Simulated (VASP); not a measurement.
# Al in VASP: relaxation of the atoms with LDA

Aim: the relaxation of the atoms of Al with LDA.

All numbers are computed with VASP 6.6.1; they aren't measurements. Logs are shortened: lines on timing, memory, paths and dates and some standing lists are left out, and cuts for length are marked.

**1. Starting point**

The cell holds a slab with vacuum, 9 atoms: a = 2.818 Å, b = 2.818 Å, c = 33.406 Å, α = 90.00°, β = 90.00°, γ = 60.00°.

The cell was built by a generator and needn't be a form met in nature.

**2. Relaxation of the atoms, LDA**

File INCAR:

```
SYSTEM = Al
ALGO = Fast
EDIFF = 1E-6
EDIFFG = -0.02
ENCUT = 520
GGA = CA
IBRION = 2
ISIF = 2
ISMEAR = 1
KPAR = 8
LASPH = .True.
LCHARG = .False.
LREAL = .False.
LWAVE = .False.
NELM = 100
NSW = 60
PREC = Accurate
SIGMA = 0.2
```

File KPOINTS:

```
k-points
0
Gamma
  18 18 1
  0 0 0
```

File POSCAR:

```
Al
1.0
    2.8178205230      0.0000000000      0.0000000000
    1.4089102615      2.4403041562      0.0000000000
    0.0000000000      0.0000000000     33.4059265818
Al
9
Direct
    0.3333333333      0.3333333333      0.2245110604
    0.6666666667      0.6666666667      0.2933832953
    0.0000000000      0.0000000000      0.3622555302
    0.3333333333      0.3333333333      0.4311277651
    0.6666666667      0.6666666667      0.5000000000
    0.0000000000      0.0000000000      0.5688722349
    0.3333333333      0.3333333333      0.6377444698
    0.6666666667      0.6666666667      0.7066167047
    0.0000000000      0.0000000000      0.7754889396
```

Potentials or basis: VASP PAW LDA potentials, release 64 (Al).

Run with:

```bash
$ cat potpaw_LDA.64/Al/POTCAR > POTCAR
$ mpirun -np 8 vasp_std > vasp.out
```

OUTCAR:

```text
SYSTEM = Al
   EDIFF = 1E-6
   EDIFFG = -0.02
   ENCUT = 520
   GGA = CA
   IBRION = 2
   ISIF = 2
   ISMEAR = 1
   LASPH = .True.
   LREAL = .False.
   NELM = 100
   NSW = 60
   PREC = Accurate

 ion  position               nearest neighbor table
   1  0.333  0.333  0.225-   2 2.82   2 2.82   2 2.82
   2  0.667  0.667  0.293-   1 2.82   3 2.82   1 2.82   3 2.82   3 2.82   1 2.82
   3  0.000  0.000  0.362-   2 2.82   4 2.82   2 2.82   4 2.82   2 2.82   4 2.82
   4  0.333  0.333  0.431-   5 2.82   3 2.82   5 2.82   3 2.82   3 2.82   5 2.82
   5  0.667  0.667  0.500-   4 2.82   4 2.82   6 2.82   6 2.82   6 2.82   4 2.82
   6  0.000  0.000  0.569-   5 2.82   7 2.82   5 2.82   7 2.82   5 2.82   7 2.82
   7  0.333  0.333  0.638-   8 2.82   6 2.82   8 2.82   6 2.82   6 2.82   8 2.82
   8  0.667  0.667  0.707-   7 2.82   7 2.82   9 2.82   9 2.82   9 2.82   7 2.82
   9  0.000  0.000  0.775-   8 2.82   8 2.82   8 2.82

  LATTYP: Found a hexagonal cell.
 ALAT       =     2.8178205230
 C/A-ratio  =    11.8552357431

  Lattice vectors:

 A1 = (  -1.4089102615,  -2.4403041562,   0.0000000000)
 A2 = (   2.8178205230,   0.0000000000,   0.0000000000)
 A3 = (   0.0000000000,   0.0000000000,  33.4059265818)

Analysis of symmetry for initial positions (statically):
=====================================================================
 Subroutine PRICEL returns:
 Original cell was already a primitive cell.

 Routine SETGRP: Setting up the symmetry group for a
 hexagonal supercell.

 Subroutine GETGRP returns: Found 12 space group operations
 (whereof  6 operations were pure point group operations)
 out of a pool of 24 trial point group operations.

The static configuration has the point symmetry C_3v.
 The point group associated with its full space group is D_3d.

Analysis of symmetry for dynamics (positions and initial velocities):
=====================================================================
 Subroutine PRICEL returns:
 Original cell was already a primitive cell.

 Routine SETGRP: Setting up the symmetry group for a
 hexagonal supercell.

 Subroutine GETGRP returns: Found 12 space group operations
 (whereof  6 operations were pure point group operations)
 out of a pool of 24 trial point group operations.

The dynamic configuration has the point symmetry C_3v.
 The point group associated with its full space group is D_3d.

 Subroutine INISYM returns: Found 12 space group operations
 (whereof  6 operations are pure point group operations),
 and found     1 'primitive' translations

----------------------------------------------------------------------------------------

                                     Primitive cell

  volume of cell :     229.7105

  direct lattice vectors                    reciprocal lattice vectors
     2.817820523  0.000000000  0.000000000     0.354884206 -0.204892492  0.000000000
     1.408910261  2.440304156  0.000000000     0.000000000  0.409784984  0.000000000
     0.000000000  0.000000000 33.405926582     0.000000000  0.000000000  0.029934808

  length of vectors
     2.817820523  2.817820523 33.405926582     0.409784984  0.409784984  0.029934808

  position of ions in fractional coordinates (direct lattice)
     0.333333333  0.333333333  0.224511060
     0.666666667  0.666666667  0.293383295
     0.000000000  0.000000000  0.362255530
     0.333333333  0.333333333  0.431127765
     0.666666667  0.666666667  0.500000000
     0.000000000  0.000000000  0.568872235
     0.333333333  0.333333333  0.637744470
     0.666666667  0.666666667  0.706616705
     0.000000000  0.000000000  0.775488940

  ion indices of the primitive-cell ions
   primitive index   ion index
                 1           1
                 2           2
                 3           3
                 4           4
                 5           5
                 6           6
                 7           7
                 8           8
                 9           9

----------------------------------------------------------------------------------------

 KPOINTS: k-points

Automatic generation of k-mesh.
 Grid dimensions read from file:
 generate k-points for:   18   18    1

 Generating k-lattice:

  Cartesian coordinates                     Fractional coordinates (reciprocal lattice)
     0.019715789 -0.011382916  0.000000000     0.055555556  0.000000000  0.000000000
     0.000000000  0.022765832  0.000000000     0.000000000  0.055555556  0.000000000
     0.000000000  0.000000000  0.029934808     0.000000000  0.000000000  1.000000000

  Length of vectors
     0.022765832  0.022765832  0.029934808

  Shift w.r.t. Gamma in fractional coordinates (k-lattice)
     0.000000000  0.000000000  0.000000000

 Subroutine IBZKPT returns following result:
 ===========================================

 Found     37 irreducible k-points:

 Following reciprocal coordinates:
            Coordinates               Weight
  0.000000  0.000000  0.000000      1.000000
  0.055556  0.000000  0.000000      6.000000
  0.111111  0.000000  0.000000      6.000000
  0.166667  0.000000  0.000000      6.000000
  0.222222  0.000000  0.000000      6.000000
  0.277778  0.000000  0.000000      6.000000
[... 16 lines left out ...]
  0.444444  0.111111  0.000000     12.000000
  0.500000  0.111111  0.000000     12.000000
 [... further k-points ...]
   k-points           NKPTS =     37   k-points in BZ     NKDIM =     37   number of bands    NBANDS=     18
   number of dos      NEDOS =    301   number of ions     NIONS =      9
   total plane-waves  NPLWV = 144000
   dimension x,y,z NGX =    24 NGY =   24 NGZ =  250
   dimension x,y,z NGXF=    48 NGYF=   48 NGZF=  500
   ions per type =               9
   NGX,Y,Z   is equivalent  to a cutoff of  14.16, 14.16, 12.44 a.u.
   NGXF,Y,Z  is equivalent  to a cutoff of  28.32, 28.32, 24.88 a.u.
 SYSTEM =  Al
   PREC   = accura    normal or accurate (medium, high low for compatibility)
   ISTART =      0    job   : 0-new  1-cont  2-samecut
   ICHARG =      2    charge: 1-file 2-atom 10-const
   ISPIN  =      1    spin polarized calculation?
   LNONCOLLINEAR =      F non collinear calculations
   LSORBIT =      F    spin-orbit coupling
   LASPH  =      T    aspherical Exc in radial PAW
   ENCUT  =  520.0 eV  38.22 Ry    6.18 a.u.   5.24  5.24 62.11*2*pi/ulx,y,z
   NELM   =    100;   NELMIN=  2; NELMDL= -5     # of ELM steps
   EDIFF  = 0.1E-05   stopping-criterion for ELM
   LREAL  =      F    real-space projection
   EDIFFG = -.2E-01   stopping-criterion for IOM
   NSW    =     60    number of steps for IOM
   IBRION =      2    ionic relax: 0-MD 1-quasi-New 2-CG
   NFREE  =      1    steps in history (QN), initial steepest desc. (CG)
   ISIF   =      2    stress and relaxation
   ISYM   =      2    0-nonsym 1-usesym 2-fastsym
   POTIM  = 0.5000    time-step for ionic-motion
   TEBEG  =    0.0;   TEEND  =   0.0 temperature during run
   PSTRESS=    0.0 pullay stress
   NELECT =      27.0000    total number of electrons
   NUPDOWN=      -1.0000    fix difference up-down
   EMIN   =  10.00;   EMAX   =-10.00  energy-range for DOS
   EFERMI =   0.00;   METHOD = LEGACY
   ISMEAR =     1;   SIGMA  =   0.20  broadening in eV -4-tet -1-fermi 0-gaus
   EFERMI_NEDOS =   21; number of points for ismear=-14 and -15
   IALGO  =     68    algorithm
   IMIX   =      4    mixing-type and parameters
     AMIX     =   0.40;   BMIX     =  1.00
     AMIX_MAG =   1.60;   BMIX_MAG =  1.00
  volume/ion in A,a.u.               =      25.52       172.24
  Fermi-wavevector in a.u.,A,eV,Ry     =   0.801929  1.515426  8.749768  0.643090
  Thomas-Fermi vector in A             =   1.909509
   LORBIT       =      0    0 simple, 1 ext, 2 COOP (PROOUT), +10 PAW based schemes
   GGA     = CA    functional components
   LHFCALC =     F    Hartree Fock is set to
   AEXX    =    0.0000 exact exchange contribution
   IVDW    =     0    specifies the selected vdW correction
   LEPSILON=     F    determine dielectric tensor
   LRPA    =     F    only Hartree local field effects (RPA)
 conjugate gradient relaxation of ions
 non-spin polarized calculation
 RMM-DIIS sequential band-by-band and
 Methfessel and Paxton  Order N= 1 SIGMA  =   0.20
  energy-cutoff  :      520.00
  volume of cell :      229.71
 maximum number of plane-waves:      6220
 NGX is ok and might be reduce to    24
   NGX = 11   NGY = 11   NGZ =125

--------------------------------------- Ionic step        1  -------------------------------------------

 number of electron      27.0000000 magnetization

 Free energy of the ion-electron system (eV)
  ---------------------------------------------------
  ext. energy  EPLUGINS =         0.00000000
  ---------------------------------------------------
  free energy    TOTEN  =       -36.89859844 eV

  energy without entropy =      -36.90300703  energy(sigma->0) =      -36.90006797

------------------------ aborting loop because EDIFF is reached ----------------------------------------

  FORCE on cell =-STRESS in cart. coord.  units (eV):
  Direction    XX          YY          ZZ          XY          YZ          ZX
  --------------------------------------------------------------------------------------
  -------------------------------------------------------------------------------------
  Total       -1.2844791     -1.2844791      0.1687677      0.0000000     -0.0000000      0.0000000
  in kB       -8.9589436     -8.9589436      1.1771155      0.0000000     -0.0000000      0.0000000
  external PRESSURE =      -5.5802572 kB  Pullay stress =       0.0000000 kB
[... 200 lines left out ...]
  energy  without entropy=      -36.9033733103  energy(sigma->0) =      -36.90136216

--------------------------------------- Ionic step        6  -------------------------------------------

 number of electron      27.0000000 magnetization

 Free energy of the ion-electron system (eV)
  ---------------------------------------------------
  ext. energy  EPLUGINS =         0.00000000
  ---------------------------------------------------
  free energy    TOTEN  =       -36.90046860 eV

  energy without entropy =      -36.90356841  energy(sigma->0) =      -36.90150187

 E-fermi :   3.5187     XC(G=0):  -7.0886

 val. band max:        3.5114599477   @ k =  -0.4444   0.2222   0.0000
 cond. band min:       3.5379361072   @ k =   0.5000   0.2222   0.0000
 fundamental gap:      0.0264761595
 Fermi energy:         3.5186970896

 k-point     1 :       0.0000    0.0000    0.0000
  band No.  band energies     occupation
      1      -7.7615      2.00000
      2      -7.5265      2.00000
      3      -7.1294      2.00000
      4      -6.5666      2.00000
      5      -5.8826      2.00000
      6      -5.0710      2.00000
[... 10 lines left out ...]
     17       7.8590      0.00000
     18       9.1648      0.00000
[... 466 lines left out ...]
      2      -2.5073      2.00000
      3      -2.1254      2.00000
      4      -1.5849      2.00000
      5      -0.9348      2.00000
      6      -0.2246      2.00000
[... 10 lines left out ...]
     17       4.2563     -0.00000
     18       4.5158     -0.00000

 [... further k-points ...]

------------------------ aborting loop because EDIFF is reached ----------------------------------------

  FORCE on cell =-STRESS in cart. coord.  units (eV):
  Direction    XX          YY          ZZ          XY          YZ          ZX
  --------------------------------------------------------------------------------------
  -------------------------------------------------------------------------------------
  Total       -1.2938300     -1.2938300      0.0638695      0.0000000      0.0000000      0.0000000
  in kB       -9.0241642     -9.0241642      0.4454749      0.0000000      0.0000000      0.0000000
  external PRESSURE =      -5.8676178 kB  Pullay stress =       0.0000000 kB
[... 24 lines left out ...]
  FREE ENERGIE OF THE ION-ELECTRON SYSTEM (eV)
  ---------------------------------------------------
  free  energy   TOTEN  =       -36.9004685952 eV

  energy  without entropy=      -36.9035684082  energy(sigma->0) =      -36.90150187

 reached required accuracy - stopping structural energy minimisation
```

Wall time 2 min (8 MPI ranks of Intel Xeon Platinum 8488C (Sapphire Rapids), shared host); peak memory 0.36 GiB.

What came out:

| Quantity | Value |
| --- | --- |
| Free energy | -36.9005 eV |
| Energy gained by relaxing | 0.2 meV/atom |
| Ionic steps | 6 |
| Largest force after relaxing | 0.018 eV/Å |

Forces in eV/Å, atoms in the order of the input:
```
Al   0.000  0.000 -0.013
Al   0.000  0.000  0.002
Al   0.000  0.000  0.018
Al   0.000  0.000 -0.006
Al   0.000  0.000  0.000
Al   0.000  0.000  0.006
Al   0.000  0.000 -0.018
Al   0.000  0.000 -0.002
Al   0.000  0.000  0.013
```

The path:
```csv
step,energy change (eV),largest force (eV/Å),pressure (GPa)
1,0.0000,0.0935,-0.56
2,-0.0014,0.0494,-0.57
3,-0.0016,0.0395,-0.58
4,-0.0018,0.0218,-0.58
5,-0.0018,0.0351,-0.59
6,-0.0019,0.0184,-0.59
```

Final structure:
```
CELL_PARAMETERS angstrom
2.81782 0.00000 0.00000
1.40891 2.44030 0.00000
0.00000 0.00000 33.40593
ATOMIC_POSITIONS crystal
Al 0.33333 0.33333 0.22433
Al 0.66667 0.66667 0.29367
Al 0.00000 0.00000 0.36210
Al 0.33333 0.33333 0.43120
Al 0.66667 0.66667 0.50000
Al 0.00000 0.00000 0.56880
Al 0.33333 0.33333 0.63790
Al 0.66667 0.66667 0.70633
Al 0.00000 0.00000 0.77567
```

Levels at points of the mesh, in eV from the Fermi level:
| k point | band 10 | band 11 | band 12 | band 13 | band 14 | band 15 | band 16 | band 17 |
| --- | --- | --- | --- | --- | --- | --- | --- | --- |
| (0.00, 0.00, 0.00) | -4.07 | -2.57 | -1.07 | 0.46 | 1.92 | 3.14 | 4.05 | 4.34 |
| (0.50, 0.00, 0.00) | -3.42 | -2.92 | -2.42 | -1.67 | -1.35 | -0.54 | -0.45 | 0.74 |

Caveat: the bands computed are all filled at some k points, so no gap is given.

A closer look at the VASP input:

The output of the VASP run above holds a warning:

```
Your highest band is occupied at some k-points! Unless you are
performing a calculation for an insulator or semiconductor, without
unoccupied bands, you have included TOO FEW BANDS!! Please increase
the parameter NBANDS in file INCAR to ensure that the highest band
is unoccupied at all k-points. It is always recommended to include
a few unoccupied bands to accelerate the convergence of
molecular-dynamics runs (even for insulators or semiconductors),
since the presence of unoccupied bands improves wavefunction
prediction and helps to suppress 'band-crossings'.
```

With 18 bands the highest one wasn't always empty. A run without an empty band can't tell whether further states should be occupied, and if they should, its results are off.

So the calculation was run again with this line in the INCAR, all else as before:

```
NBANDS = 26
```

The warning no longer appears.

|  | first run | second run |
| --- | --- | --- |
| energy per atom, σ → 0 (eV) | -4.1002 | -4.1002 |
| pressure (GPa) | -0.59 | -0.59 |

Here the values hardly move, which could only be known by checking.

Both runs used VASP 6.6.1, the later one in a build with local bug fixes. The second took 6.9 min on one core of an Intel Xeon Platinum 8259CL, on a shared host.
